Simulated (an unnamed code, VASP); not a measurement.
# SiTe2 in two plane-wave programs, part 2 of 2

One calculation is typed for both programs; each brings its own data sets. How far apart do they land? Of the first pair: The structure shown is the start of the unnamed-code relaxation below; VASP solves that cell, so the two are compared at the walk's first step.

VASP 6.6.1 and the unnamed code.

So far. Step 3 (VASP: single point, LDA, start cell, pair 1): The run ends at a pressure of -0.62 GPa, with forces up to 0.079 eV/Å. Step 6 (VASP: single point, LDA, relaxed cell, pair 2): The run ends at a pressure of 0.04 GPa, with forces up to 0.036 eV/Å.

## 7. Comparison

What differs besides the data sets and the points named for the pairs above, as far as they apply: the data sets hold 36 valence electrons in the unnamed code (on its NC files) and 16 in VASP. Total energies have different zeros and are not compared.

The largest component of a force difference here is 34 meV/Å. Where the cell holds vacuum, a pressure given here is an average over it and none of the material.

## 8. The unnamed code: zone-centre phonons, LDA

Second derivatives magnify differences that forces hide, and they need a tight electronic threshold.

The cell is taken from a series of runs on this material, whose earlier steps may have relaxed, scaled, displaced or heated it; both programs get it as it stands.

File input.yaml:

```yaml
crystal:
  lattice:
    - [3.50895102, 0.0, 0.0]
    - [-1.7544755103, 3.0388407238, 0.0]
    - [0.0, 0.0, 16.6000000112]
  atoms:
    - { symbol: Si, position: [0.3333333333, 0.6666666667, 0.5] }
    - { symbol: Te, position: [0.6666666667, 0.3333333333, 0.6132238463] }
    - { symbol: Te, position: [0.6666666667, 0.3333333333, 0.3867761537] }
  periodic: [true, true, false]
kpoints:
  mp_grid: { grid: [12, 12, 1] }
hamiltonian:
  xc: lda
  pseudopotentials: { kind: nc, accuracy: standard }
scf:
  occupations: { method: gaussian, width: 0.27211 }
output:
  eigenvalues: true
phonons:
  method: dfpt
```

Started as:

```console
$ dft run input.yaml --threads 4 --pin off --max-ram 8192MiB --backend cpu --events-out ev --progress --plain --runs-dir out
```

Output:

```text
[...]
ASR residual: 4.077e-5 → 0.000e0 eV/Å²; symmetrization residual: 1.147e-5 eV/Å²
  The last average, over the group as it would stand without the narrowing to the FFT grids, took up to 5.442e-7 eV/Å² of the zone centre's force constants
  ASR residual per site (eV/Å²): 3.65e-5 3.71e-5 4.08e-5
  Γ frequencies (cm⁻¹): 0.00 0.00 0.00 56.90 56.90 124.90 169.83 169.83 180.95
  non-analytic LO–TO correction: not included (Born effective charges unavailable; polar crystals: no LO–TO splitting at Γ)
[key lines of the parts left out:]
SCF converged after 9 iterations
Free energy (F): -5805.568777 eV
Fermi energy:    -5.026359 eV
```

Wall time 4.7 min (4 threads of Arm Neoverse V1, shared host); peak memory 5 GiB.

## 9. VASP: zone-centre phonons, LDA

The same cell, functional (in two slightly different forms), mesh and smearing now go to VASP, with its own data sets.

File INCAR:

```
SYSTEM = SiTe2
PREC = Accurate
ENCUT = 500
EDIFF = 1E-08
NELM = 120
ISMEAR = 0
SIGMA = 0.27211
LREAL = .FALSE.
ALGO = Normal
GGA = CA
NBANDS = 14
LORBIT = 11
LWAVE = .FALSE.
LCHARG = .FALSE.
ISIF = 2
LDIPOL = .TRUE.
IDIPOL = 3
DIPOL = 0.5 0.5 0.5
LVHAR = .TRUE.
IBRION = 8
LASPH = .TRUE.
GGA_COMPAT = .FALSE.
NELMDL = -8
KPAR = 2
```

File POSCAR:

```
SiTe2
1.0
    3.5089510200      0.0000000000      0.0000000000
   -1.7544755103      3.0388407238      0.0000000000
    0.0000000000      0.0000000000     16.6000000112
Si Te
1 2
Direct
    0.3333333333      0.6666666667      0.5000000000
    0.6666666667      0.3333333333      0.6132238463
    0.6666666667      0.3333333333      0.3867761537
```

File KPOINTS:

```
Automatic mesh
0
Gamma
12 12 1
0 0 0
```

PAW data sets: Si and Te (LDA family, release 64).

Started as:

```console
$ mpirun -np 2 vasp_std
```

Output:

```text
[... set-up lines as in an earlier step ...]
 entering main loop
       N       E                     dE             d eps       ncg     rms          rms(c)
DAV:   1     0.833566615185E+02    0.83357E+02   -0.50685E+03   532   0.816E+02
DAV:   2    -0.557213709236E+01   -0.88929E+02   -0.81081E+02   802   0.136E+02
DAV:   3    -0.126085752588E+02   -0.70364E+01   -0.68813E+01   696   0.436E+01
DAV:   4    -0.128225437319E+02   -0.21397E+00   -0.21355E+00   776   0.902E+00
[...]
DAV:  22    -0.126961369162E+02   -0.23890E-06   -0.40121E-09   516   0.329E-04    0.550E-04
DAV:  23    -0.126961371829E+02   -0.26673E-06   -0.93354E-09   550   0.316E-04    0.103E-04
DAV:  24    -0.126961371874E+02   -0.45114E-08   -0.22338E-10   540   0.768E-05
   1 F= -.12696137E+02 E0= -.12666207E+02  d E =-.598612E-01
 Linear response reoptimize wavefunctions to high precision
DAV:   1    -0.126961371912E+02   -0.37739E-08   -0.11946E-10   504   0.530E-05
DAV:   2    -0.126961371912E+02    0.40245E-10   -0.60314E-12   500   0.237E-05
 Linear response DOF=           4
 Linear response progress:
[...]
RMM:  10    -0.377945890623E-01   -0.71368E-07    0.24343E-08  3907   0.364E-05    0.158E-05
RMM:  11    -0.377946070295E-01   -0.17967E-07    0.19716E-08  3875   0.136E-05    0.117E-06
RMM:  12    -0.377946061584E-01    0.87115E-09    0.73394E-09  3741   0.626E-06    0.793E-07
 first order change of Fermi-energy   0.85516E-04
 force on displaced ion       2 direction 1 :  -1.476  -0.000  -0.000
 Linear response progress:
  Degree of freedom:   4/  4
       N       E                     dE             d eps       ncg     rms          rms(c)
RMM:   1    -0.108381507026E+00   -0.10838E+00    0.89803E-01  1533   0.261E+00
RMM:   2    -0.110032235168E+00   -0.16507E-02   -0.14390E-02   910   0.903E-01    0.578E-01
RMM:   3    -0.143570628416E+00   -0.33538E-01   -0.54686E-02  1085   0.686E-01    0.895E-01
RMM:   4    -0.722759011359E-01    0.71295E-01   -0.16848E-02   996   0.412E-01    0.758E-02
[...]
RMM:  93    -0.731838294690E-01    0.89071E-09   -0.16203E-07   364   0.458E-05    0.174E-06
RMM:  94    -0.731838252640E-01    0.42050E-08   -0.10400E-07   355   0.458E-05    0.153E-06
RMM:  95    -0.731838152694E-01    0.99946E-08    0.15892E-08   353   0.458E-05    0.757E-07
 first order change of Fermi-energy   0.46074E+00
 force on displaced ion       2 direction 3 :   0.000  -0.000 -10.544
 Linear response finished
```

Parts of OUTCAR (step 9):

```text
  Total       -0.1647045     -0.1647045      0.0782598      0.0000000      0.0000000      0.0000000
  in kB       -1.4908116     -1.4908116      0.7083630      0.0000000      0.0000000      0.0000000
  external PRESSURE =      -0.7577534 kB  Pullay stress =       0.0000000 kB

 POSITION                                       TOTAL-FORCE (eV/Angst)
 -----------------------------------------------------------------------------------
     -0.00000      2.02589      8.30000         0.000000      0.000000     -0.000000
      1.75448      1.01295     10.17952         0.000000     -0.000000      0.022147
      1.75448      1.01295      6.42048        -0.000000      0.000000     -0.022147
 -----------------------------------------------------------------------------------
    total drift:                                0.000000     -0.000000      0.000000

[... 1 part as in an earlier step ...]

[... 1 further part left out ...]
```

Energies printed during the response cycles are not total energies of the cell.

## 10. Comparison

What differs besides the data sets and the points named for the pairs above, as far as they apply: the data sets hold 36 valence electrons in the unnamed code (on norm-conserving files, of PseudoDojo where its log says so) and 16 in VASP; the cutoff is 1120 eV in the unnamed code and 500 eV in VASP. Total energies have different zeros and are not compared.

The two programs side by side:

| quantity | unnamed code | VASP | difference |
| --- | --- | --- | --- |
| frequency 1 of the sorted lists (cm⁻¹) | 0.0 | -245.4 | +245.4 |

That frequency is where the two lists differ most. Here are all the zone-centre modes by rising frequency (cm⁻¹; imaginary ones negative). Three are rigid translations and should lie at zero:

| program | modes |
| --- | --- |
| unnamed code | 0.0, 0.0, 0.0, 56.9, 56.9, 124.9, 169.8, 169.8, 180.9 |
| VASP | -245.4, 0.0, 0.0, 57.9, 57.9, 126.6, 172.2, 172.2, 208.4 |

Not compared: the zone-centre modes one by one (VASP has an acoustic mode far from zero). Where the cell holds vacuum, a pressure given here is an average over it and none of the material.

## 11. What came out

```
r.m.s. force difference (single point, LDA, start cell, pair 1)          : 17 meV/Å
r.m.s. force difference (single point, LDA, relaxed cell, pair 2)        : 16 meV/Å
difference in frequency 1 of the sorted lists (zone-centre phonons, LDA) : 245 cm⁻¹
```

What this shows: The r.m.s. force difference is 17 meV/Å (single point, LDA, start cell, pair 1), beyond the 12 meV/Å picked in this series as the mark of a large difference. The data sets hold unlike numbers of valence electrons (36 in the unnamed code and 16 in VASP), so part of the differences may come from the potentials. What causes the difference of the single point, LDA, start cell, pair 1 pair stays open here. What causes the difference of the single point, LDA, relaxed cell, pair 2 pair stays open here. What causes the difference of the zone-centre phonons, LDA pair stays open here. How closely two codes agree says nothing of how well the functional describes the real material.

## Going back: the dipole correction in a response run

The input of VASP's phonon run in step 9 combines linear response (IBRION = 8) with the dipole correction (LDIPOL). VASP doesn't warn of that, but in this version the combination can spoil the modes that move atoms along the normal. The modes show it: a free slab can be moved in any direction at no cost, so three of them must be zero, yet only two lie within 10 cm⁻¹ of zero.

The rerun leaves the dipole correction out. Changes to INCAR:

```diff
-LDIPOL = .TRUE.
-IDIPOL = 3
-DIPOL = 0.5 0.5 0.5
-LVHAR = .TRUE.
-KPAR = 2
+KPAR = 4
```

KPAR shares the k points among the ranks. Before and after:

| run | LDIPOL |
| --- | --- |
| first run | on |
| rerun | off |
| finite displacements | on |

The modes in cm⁻¹, with imaginary ones negative and each column sorted, so that a row need not be the same vibration throughout:

| no. | first run | rerun | finite displacements | unnamed code, unchanged |
| --- | --- | --- | --- | --- |
| 1 | -245.4 | 0.0 | 0.0 | 0.0 |
| 2 | 0.0 | 0.0 | 0.0 | 0.0 |
| 3 | 0.0 | 0.0 | 0.0 | 0.0 |
| 4 | 57.9 | 57.9 | 57.5 | 56.9 |
| 5 | 57.9 | 57.9 | 57.5 | 56.9 |
| 6 | 126.6 | 126.6 | 126.6 | 124.9 |
| 7 | 172.2 | 172.2 | 172.2 | 169.8 |
| 8 | 172.2 | 172.2 | 172.2 | 169.8 |
| 9 | 208.4 | 186.3 | 186.6 | 180.9 |

Finite displacements (IBRION = 6) are an independent check, and do work with the dipole correction. Row by row, the rerun and that check differ by at most 0.5 cm⁻¹. Differences are taken before rounding. The first run was on 2 MPI ranks of Intel Xeon Platinum 8375C at 2.90GHz (Ice Lake), shared host. The new runs used another build of VASP 6.6.1, on 4 MPI ranks of AMD EPYC (Zen 4) in a virtual machine, shared host.

Row by row, the first run and the rerun differ most at no. 1 (-245.4 against 0.0 cm⁻¹) and no. 9 (208.4 against 186.3 cm⁻¹). Row by row, the rerun and the unnamed code differ most at no. 9 (186.3 against 180.9 cm⁻¹). The new values replace the first ones. The other numbers above are still those of the first settings.

[Lines on the potential files, build, host, timing and source positions are cut from VASP's logs without a mark.]

[Logs are printed without paths, hosts, clocks, repeated set-up lines and the standing remarks that a program may print on its own settings, such as how far it seeks lower states.]

[Hosts, paths, dates, database ids (printed as entryN), source tags and the programs' standing remarks are cut or masked in the printed files.]

[VASP runs that did not converge can be left out without a line of their own.]
